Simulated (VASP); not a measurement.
Mg:

```
Mg
1.0
     0.00000    2.94686    2.94686
     2.94686    0.00000    2.94686
     2.94686    2.94686    0.00000
Mg
2
Direct
  0.50000 0.50000 0.50000
  0.75000 0.75000 0.75000
```

This isn't the form of Mg at room conditions, which is hcp.

```yaml
Program: VASP 6.6.1
Task: relaxation of cell and atoms
Functional: PBEsol
Potentials_or_basis: VASP PAW PBE potentials, release 64 (Mg_sv)
Cutoff: 600 eV
k_mesh: 6 × 6 × 6
Occupations: gaussian, width 0.1 eV
Spin: no spin polarisation
```

At the start: pressure 10.9 GPa; volume 25.59 Å³/atom.

Question: Where does the relaxation end?

Answer: Over 4 steps the energy falls by 266.3 meV/atom and the volume is 33.62 Å³/atom (+31.4 %); space group Fd-3m (No. 227, to 0.1 Å) before and after.

The path:
| step | energy change (eV) | largest force (eV/Å) | pressure (GPa) | volume (Å³) |
| --- | --- | --- | --- | --- |
| 1 | 0.0000 | 0.0000 | 10.94 | 51.18 |
| 2 | -0.5237 | 0.0000 | 1.38 | 65.25 |
| 3 | -0.5317 | 0.0000 | -0.44 | 67.93 |
| 4 | -0.5326 | 0.0000 | 0.02 | 67.25 |

Final structure:
```
Mg
1.0
     0.00000    3.22765    3.22765
     3.22765    0.00000    3.22765
     3.22765    3.22765    0.00000
Mg
2
Cartesian
  3.2276 3.2276 3.2276
  4.8415 4.8415 4.8415
```

Caveat: the cutoff is under 1.25 times the usual one of these potentials, so pressure, stress and relaxed cells hold a basis-set (Pulay) error; the volume moved by over 15 % at a fixed basis, so the end points are rough; the PAW data sets were made with another functional, which shifts forces and pressure a little.

Follow-up:

There is a fault in the input of the VASP run above. ENCUT = 600 eV leaves little margin over the default cutoff (ENMAX) of the Mg_sv potential. An incomplete basis shows most in the stress, where it acts as a false pressure (Pulay stress), and so also in a relaxed cell. The usual choice for stresses is about 1.3 times the largest ENMAX.

So the calculation was run again with this line in the INCAR, and nothing else changed:

```
ENCUT = 650
```

|  | first run | second run |
| --- | --- | --- |
| relaxed volume per atom (Å³) | 33.62 | 35.88 |
| relaxed length of the first cell vector (Å) | 4.565 | 4.664 |

With the change the relaxed volume per atom grows by 2.26 Å³ (6.7 %). As far as this setting goes, the second run's values are the better ones. But the second run ends far from its input cell, whose plane waves it kept, so it should be relaxed again from there. The other settings and the input cell are as before, and weren't tested.

Both runs used VASP 6.6.1, the later one in a build with local bug fixes that don't change this comparison. The second took 39 s on one core of an Intel Xeon 6975P-C, on a shared host.

The calculation was launched with:

```sh
cat potpaw_PBE.64/Mg_sv/POTCAR > POTCAR
mpirun -np 1 vasp_std > vasp.out
```
